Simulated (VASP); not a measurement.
# GW-BSE spectrum of PbI2, part 2 of 3

Aim: the optical spectrum of PbI2 with the electron-hole interaction. The cell is of the CdI2 type, one of the forms listed for this formula, which need not be the common one. The start is a cell from a database of measured crystal structures.

VASP 6.6.1, plane waves and PAW; the level of theory is named at each step.

So far. Step 2 (Ground state): The cell has a gap of 2.21 eV on mesh and path. Spin-orbit coupling is left out, which can shift or reorder these edges. Forces of up to 0.17 eV/Å remain in these settings. Step 3 (Empty bands): WAVECAR now holds 288 bands for 30 electrons. Its independent-particle dielectric tensor has xx, yy, zz = 7.3, 7.3, 6.9 on this mesh.

**4. G0W0**

This step: G0W0 on PBE; plane waves and PAW (Pb_d_GW, I_GW) (VASP 6.6.1).

One pass of GW corrects the levels to first order, with G and W from the starting orbitals. LWAVE keeps the quasiparticle levels in WAVECAR, and the W files hold the screened interaction for the next step.

INCAR

```
SYSTEM = PbI2
PREC = Accurate
ENCUT = 300
ISMEAR = 0
SIGMA = 0.01
LREAL = .FALSE.
GGA = PE
NBANDS = 288
ALGO = EVGW0
NELMGW = 1
ENCUTGW = 100
NOMEGA = 48
PRECFOCK = Fast
NBANDSGW = 24
LWAVE = .TRUE.
LCHARG = .FALSE.
```

POSCAR

```
PbI2
1.0
    4.5550000000      0.0000000000      0.0000000000
   -2.2775000000      3.9447457142      0.0000000000
    0.0000000000      0.0000000000      6.9770000000
Pb I
1 2
Direct
    0.0000000000      0.0000000000      0.0000000000
    0.3333333333      0.6666666667      0.2650000000
    0.6666666667      0.3333333333      0.7350000000
```

KPOINTS

```
Automatic mesh
0
Gamma
6 6 4
0 0 0
```

Potentials, in the order of the species: Pb_d_GW and I_GW (PBE family, release 64).

Launch:

```console
mpirun -np 8 vasp_std
```

The program printed:

```text
[banner, memory and clock lines left out]
running    8 mpi-ranks, on    1 nodes
 distrk:  each k-point on    8 cores,    1 groups
 distr:  one band on    1 cores,    8 groups

 POSCAR found type information on POSCAR PbI
 POSCAR found :  2 types and       3 ions
 [... a notice as in an earlier step ...]

|                                                                             |
|           W    W    AA    RRRRR   N    N  II  N    N   GGGG   !!!           |
|           W    W   A  A   R    R  NN   N  II  NN   N  G    G  !!!           |
|           W    W  A    A  R    R  N N  N  II  N N  N  G       !!!           |
|           W WW W  AAAAAA  RRRRR   N  N N  II  N  N N  G  GGG   !            |
|           WW  WW  A    A  R   R   N   NN  II  N   NN  G    G                |
|           W    W  A    A  R    R  N    N  II  N    N   GGGG   !!!           |
|                                                                             |
|     The default for ENCUTGWSOFT is different in this version of VASP.       |
|     please manually set ENCUTGWSOFT =100 in the INCAR file.                 |
|                                                                             |

 LDA part: xc-table for (Slater+PW92), standard interpolation
 found WAVECAR, reading the header
 POSCAR, INCAR and KPOINTS ok, starting setup
 FFT: planning ... GRIDC
 FFT: planning ... GRID_SOFT
 FFT: planning ... GRID
 reading WAVECAR
 the WAVECAR file was read successfully
 initial charge from wavefunction
 available memory per node:    150.62 GB, setting MAXMEM to    154233

 The Fermi energy was updated, please check that it is located mid-gap
 values below the HOMO (VB) or above the LUMO (CB) will cause erroneous energies
 E-fermi :   2.9313

 calculate exact exchange contribution
 the WAVEDER file was read successfully
|                                                                             |
|           W    W    AA    RRRRR   N    N  II  N    N   GGGG   !!!           |
|           W    W   A  A   R    R  NN   N  II  NN   N  G    G  !!!           |
|           W    W  A    A  R    R  N N  N  II  N N  N  G       !!!           |
|           W WW W  AAAAAA  RRRRR   N  N N  II  N  N N  G  GGG   !            |
|           WW  WW  A    A  R   R   N   NN  II  N   NN  G    G                |
|           W    W  A    A  R    R  N    N  II  N    N   GGGG   !!!           |
|                                                                             |
|     Automatic setting of frequency mesh for GW failed. Frequency mesh       |
|     properly not suitable for determining QP energies. Consider             |
|     increasing number of kpoints.                                           |
|                                                                             |

energies w=
    0.000    0.000    1.964    0.000    3.920    0.000    5.863    0.000
    7.785    0.000    9.682    0.000   11.550    0.000   13.387    0.000
   15.192    0.000   16.964    0.000   18.706    0.000   20.420    0.000
   22.108    0.000   23.775    0.000   25.424    0.000   27.061    0.000
   28.691    0.000   30.320    0.000   31.953    0.000   33.597    0.000
   35.259    0.000   36.946    0.000   38.668    0.000   40.432    0.000
   42.250    0.000   44.132    0.000   46.092    0.000   48.143    0.000
   50.304    0.000   52.593    0.000   55.035    0.000   57.658    0.000
   60.495    0.000   63.588    0.000   66.988    0.000   70.759    0.000
   74.981    0.000   79.759    0.000   85.229    0.000   91.571    0.000
   99.034    0.000  107.962    0.000  118.852    0.000  132.445    0.000
  149.898    0.000  173.120    0.000  205.502    0.000  253.705    0.000
 responsefunction array rank=     304
 LDA part: xc-table for (Slater+PW92), standard interpolation

 min. memory requirement per mpi rank    485.0 MB, per node   3879.9 MB

 allocating   6 responsefunctions rank=   304
 shmem allocating  48 responsefunctions rank=   304
 response function shared by NCSHMEM nodes    1
 Doing            6  frequencies on each core in blocks of           48
NQ=   1    0.0000    0.0000    0.0000,
|.........|.........|.........|.........|.........|.........|.........|.........
 performed       1511000 updates of chi_q(r,r)
 total number of BLAS operations       1080.78 Gflops
NQ=   2    0.1667   -0.0000    0.0000,
|.........|.........|.........|.........|.........|.........|.........|.........
 performed       4266000 updates of chi_q(r,r)
 total number of BLAS operations       2846.13 Gflops
NQ=   3    0.3333   -0.0000    0.0000,
|.........|.........|.........|.........|.........|.........|.........|.........
 performed       7021000 updates of chi_q(r,r)
 total number of BLAS operations       4623.98 Gflops
NQ=   4    0.5000   -0.0000    0.0000,
|.........|.........|.........|.........|.........|.........|.........|.........
 performed       9043000 updates of chi_q(r,r)
 total number of BLAS operations       5910.75 Gflops
NQ=   5    0.1667    0.1667    0.0000,
|.........|.........|.........|.........|.........|.........|.........|.........
 performed      11798000 updates of chi_q(r,r)
 total number of BLAS operations       7589.85 Gflops
NQ=   6    0.3333    0.1667    0.0000,
|.........|.........|.........|.........|.........|.........|.........|.........
 performed      14968000 updates of chi_q(r,r)
 total number of BLAS operations       9635.30 Gflops
NQ=   7    0.3333    0.3333    0.0000,
|.........|.........|.........|.........|.........|.........|.........|.........
 performed      16755000 updates of chi_q(r,r)
 total number of BLAS operations      10821.48 Gflops
NQ=   8    0.0000    0.0000    0.2500,
|.........|.........|.........|.........|.........|.........|.........|.........
 performed      18542000 updates of chi_q(r,r)
 total number of BLAS operations      11999.43 Gflops
NQ=   9    0.1667   -0.0000    0.2500,
|.........|.........|.........|.........|.........|.........|.........|.........
 performed      21297000 updates of chi_q(r,r)
 total number of BLAS operations      13840.43 Gflops
NQ=  10    0.0000    0.1667    0.2500,
|.........|.........|.........|.........|.........|.........|.........|.........
 performed      24024000 updates of chi_q(r,r)
 total number of BLAS operations      15662.96 Gflops
NQ=  11    0.3333   -0.0000    0.2500,
|.........|.........|.........|.........|.........|.........|.........|.........
 performed      26779000 updates of chi_q(r,r)
 total number of BLAS operations      17465.93 Gflops
NQ=  12    0.0000    0.3333    0.2500,
|.........|.........|.........|.........|.........|.........|.........|.........
 performed      29506000 updates of chi_q(r,r)
 total number of BLAS operations      19250.82 Gflops
NQ=  13    0.5000   -0.0000    0.2500,
|.........|.........|.........|.........|.........|.........|.........|.........
 performed      32261000 updates of chi_q(r,r)
 total number of BLAS operations      21028.67 Gflops
NQ=  14    0.1667    0.1667    0.2500,
|.........|.........|.........|.........|.........|.........|.........|.........
 performed      35431000 updates of chi_q(r,r)
 total number of BLAS operations      23074.12 Gflops
NQ=  15    0.3333    0.1667    0.2500,
|.........|.........|.........|.........|.........|.........|.........|.........
 performed      38601000 updates of chi_q(r,r)
 total number of BLAS operations      25119.56 Gflops
NQ=  16   -0.1667    0.5000    0.2500,
|.........|.........|.........|.........|.........|.........|.........|.........
 performed      41771000 updates of chi_q(r,r)
 total number of BLAS operations      27165.01 Gflops
NQ=  17    0.3333    0.3333    0.2500,
|.........|.........|.........|.........|.........|.........|.........|.........
 performed      43724000 updates of chi_q(r,r)
 total number of BLAS operations      28434.40 Gflops
NQ=  18    0.0000    0.0000    0.5000,
|.........|.........|.........|.........|.........|.........|.........|.........
 performed      45235000 updates of chi_q(r,r)
 total number of BLAS operations      29355.29 Gflops
NQ=  19    0.1667   -0.0000    0.5000,
|.........|.........|.........|.........|.........|.........|.........|.........
 performed      47990000 updates of chi_q(r,r)
 total number of BLAS operations      31209.06 Gflops
NQ=  20    0.3333   -0.0000    0.5000,
|.........|.........|.........|.........|.........|.........|.........|.........
 performed      50745000 updates of chi_q(r,r)
 total number of BLAS operations      32961.95 Gflops
NQ=  21    0.5000   -0.0000    0.5000,
|.........|.........|.........|.........|.........|.........|.........|.........
 performed      52767000 updates of chi_q(r,r)
 total number of BLAS operations      34267.05 Gflops
NQ=  22    0.1667    0.1667    0.5000,
|.........|.........|.........|.........|.........|.........|.........|.........
 performed      55522000 updates of chi_q(r,r)
 total number of BLAS operations      36044.90 Gflops
NQ=  23    0.3333    0.1667    0.5000,
|.........|.........|.........|.........|.........|.........|.........|.........
 performed      58692000 updates of chi_q(r,r)
 total number of BLAS operations      38090.34 Gflops
NQ=  24    0.3333    0.3333    0.5000,
|.........|.........|.........|.........|.........|.........|.........|.........
 performed      60479000 updates of chi_q(r,r)
 total number of BLAS operations      39276.52 Gflops
 resolving degeneracies of screened two electron integrals

 calculate QP shifts <psi_nk| G(iteration)W_0 |psi_nk>: iteration 1
 writing wavefunctions
 entering main loop
```

Run time: 8.2 min. Hardware: 8 MPI ranks of Intel Xeon 6975P-C (Granite Rapids), shared host; peak memory 4 GiB.

OUTCAR, selected parts (step 4):

```text
The static configuration has the point symmetry D_3d.

 Found     24 irreducible k-points:

   k-points           NKPTS =     24   k-points in BZ     NKDIM =    144   number of bands    NBANDS=    288

   NELECT =      30.0000    total number of electrons

 E-fermi :   2.9313

 QP shifts <psi_nk| G(iteration)W_0 |psi_nk>: iteration 1
 for sc-GW calculations column KS-energies equals QP-energies in previous step
 and V_xc(KS)=  KS-energies - (<T + V_ion + V_H > + <T+V_H+V_ion>^1  + <V_x>^1)
 k-point   1 :       0.0000    0.0000    0.0000
  band No.  KS-energies  QP-energies   sigma(KS)   V_xc(KS)     V^pw_x(r,r')   Z            occupation Imag(sigma)
    ...
     12       0.8004      -0.5075     -12.6975     -11.1081     -13.9837       0.8229       2.0000       0.6067
     13       0.8941      -0.4318     -12.7193     -11.1044     -14.0091       0.8211       2.0000       0.5942
     14       0.8941      -0.4318     -12.7193     -11.1044     -14.0091       0.8211       2.0000       0.5942
     15       1.1194      -0.1145     -12.7646     -11.2617     -13.9895       0.8210       2.0000       0.5823
     16       4.2778       4.6259      -8.3016      -8.7147      -5.5104       0.8427       0.0000      -0.4933
     17       5.1804       5.5348      -9.1474      -9.5692      -6.2488       0.8403       0.0000      -0.5419
     18       5.1804       5.5348      -9.1474      -9.5692      -6.2488       0.8403       0.0000      -0.5419
     19       8.2265       8.6822      -6.5271      -7.0595      -3.2765       0.8560       0.0000      -0.6282
    ...

 k-point   2 :       0.1667   -0.0000    0.0000
  band No.  KS-energies  QP-energies   sigma(KS)   V_xc(KS)     V^pw_x(r,r')   Z            occupation Imag(sigma)
    ...
     12       0.3572      -1.0401     -12.4687     -10.7734     -13.8383       0.8242       2.0000       0.6449
     13       1.0856      -0.1966     -12.8300     -11.2669     -14.0834       0.8203       2.0000       0.5803
     14       1.1928      -0.0563     -12.7954     -11.2722     -14.0149       0.8201       2.0000       0.5741
     15       1.5931       0.3632     -12.8902     -11.3952     -13.7559       0.8226       2.0000       0.4923
     16       4.6409       4.9954      -8.4971      -8.9178      -5.6664       0.8426       0.0000      -0.5102
     17       5.0802       5.4860      -8.8768      -9.3590      -6.0294       0.8414       0.0000      -0.5270
     18       5.3465       5.7271      -9.2198      -9.6727      -6.3128       0.8404       0.0000      -0.5491
     19       8.2169       8.6659      -6.6828      -7.2103      -3.3962       0.8511       0.0000      -0.6488
    ...

 k-point   3 :       0.3333   -0.0000    0.0000
  band No.  KS-energies  QP-energies   sigma(KS)   V_xc(KS)     V^pw_x(r,r')   Z            occupation Imag(sigma)
    ...
     12      -0.0953      -1.5651     -12.3030     -10.5214     -13.7708       0.8250       2.0000       0.6931
     13       0.7713      -0.5817     -12.3878     -10.7459     -13.6307       0.8241       2.0000       0.5985
     14       1.0815      -0.2138     -12.8065     -11.2280     -14.0567       0.8206       2.0000       0.5782
     15       1.5090       0.2382     -12.7326     -11.1907     -13.6042       0.8241       2.0000       0.4950
     16       4.6959       5.0803      -8.4724      -8.9285      -5.6567       0.8428       0.0000      -0.5067
     17       5.5115       5.9255      -9.1765      -9.6689      -6.2857       0.8409       0.0000      -0.5488
     18       6.0448       6.5824      -9.3719     -10.0112      -6.4050       0.8410       0.0000      -0.5880
     19       7.2660       7.6287      -6.5250      -6.9510      -3.4087       0.8513       0.0000      -0.5905
    ...

[... 7 parts as in an earlier step ...]

[... 5 further parts left out ...]
```

This step gave:

```
quasiparticle gap on the mesh                 : 3.749 eV
smallest direct quasiparticle gap on the mesh : 3.749 eV
gap of the starting orbitals on the mesh      : 2.209 eV
```

GW takes the gap from 2.209 to 3.749 eV. Spin-orbit coupling is left out. The value holds for 288 bands, ENCUTGW = 100 eV and this mesh, and isn't shown to be converged in them. VASP warns that the automatic setting of its frequency mesh failed and advises more k points, so the value is in doubt.

**A fault in the set-up: too few frequencies**

Before these numbers are used, one warning in the log of the run of step 4 needs an answer:

```text
 -----------------------------------------------------------------------------
|                                                                             |
|           W    W    AA    RRRRR   N    N  II  N    N   GGGG   !!!           |
|           W    W   A  A   R    R  NN   N  II  NN   N  G    G  !!!           |
|           W    W  A    A  R    R  N N  N  II  N N  N  G       !!!           |
|           W WW W  AAAAAA  RRRRR   N  N N  II  N  N N  G  GGG   !            |
|           WW  WW  A    A  R   R   N   NN  II  N   NN  G    G                |
|           W    W  A    A  R    R  N    N  II  N    N   GGGG   !!!           |
|                                                                             |
|     Automatic setting of frequency mesh for GW failed. Frequency mesh       |
|     properly not suitable for determining QP energies. Consider             |
|     increasing number of kpoints.                                           |
|                                                                             |
 -----------------------------------------------------------------------------
```

NOMEGA = 48 has to cover frequencies up to 254 eV, and near 10 eV its points are 1.87 eV apart. Its first step, 1.96 eV, is too large beside a starting gap of 2.21 eV. The warning suggests more k points, but the grid itself can be refined on the same mesh. A coarse grid also brings a wide broadening, because the default CSHIFT goes as OMEGAMAX/NOMEGA, and that shifts the quasiparticle levels.

The rerun takes more frequencies, sets the end of the grid's dense part (OMEGAMAX), and fixes CSHIFT so that grid and broadening can be tested one at a time. After a fresh ground state and empty bands, the GW step runs with these changes:

```diff
-NOMEGA = 48
+NOMEGA = 384
+MAXMEM = 1400
+OMEGAMAX = 30
+CSHIFT = 0.2
```

MAXMEM only caps each rank's memory. All runs of the test:

| run | NOMEGA | OMEGAMAX (eV) | CSHIFT (eV) | spacing near 10 eV (eV) | grid warning | gap (eV) | wall time |
| --- | --- | --- | --- | --- | --- | --- | --- |
| first run | 48 | default | default | 1.87 | yes | 3.749 | 8.2 min |
| the same again | 48 | default | default | 1.87 | yes | 3.749 | 10 min |
| test | 192 | 30 | 0.4 | 0.30 | no | 3.033 | 12 min |
| test | 192 | 30 | 0.2 | 0.30 | no | 3.018 | 13 min |
| rerun | 384 | 30 | 0.2 | 0.15 | no | 3.019 | 11 min |

Doubling the grid from 192 to 384 points moves the gap by 2 meV, and the warning is gone. Halving the broadening from 0.4 to 0.2 eV moves it by 16 meV. The rerun is thus converged in the frequency integration to about 0.02 eV. Differences are taken before rounding. The first run was on 8 MPI ranks of Intel Xeon 6975P-C (Granite Rapids), shared host. The new runs used another build of VASP 6.6.1, on 16 MPI ranks of AMD EPYC (Zen 4) in a virtual machine, shared host.

The quasiparticle gap on this mesh is 3.02 eV, not 3.75 eV: the first grid put it 0.73 eV (24 %) too high. The GW correction to the starting gap is +0.81 eV in place of +1.54 eV. Anything else that rests on VASP's first quasiparticle levels still carries the first grid's error. The reruns keep the bands, response cutoff and k mesh of the first, so they say nothing about convergence in those.

(Continued in part 3 of 3.)

[Lines on the potential files, build, host, timing and source positions are cut from VASP's logs without a mark.]

[Logs are printed without paths, hosts, clocks, repeated set-up lines and the standing remarks that a program may print on its own settings, such as how far it seeks lower states.]

[Hosts, paths, dates, database ids (printed as entryN), source tags and the programs' standing remarks are cut or masked in the printed files.]

[Pressures printed for these runs are not shown converged in the cutoff: they can be off by several GPa and have the wrong sign.]

[In band tables of VASP the shares of atoms and orbitals are scaled to a sum of 1 inside the atoms' spheres.]
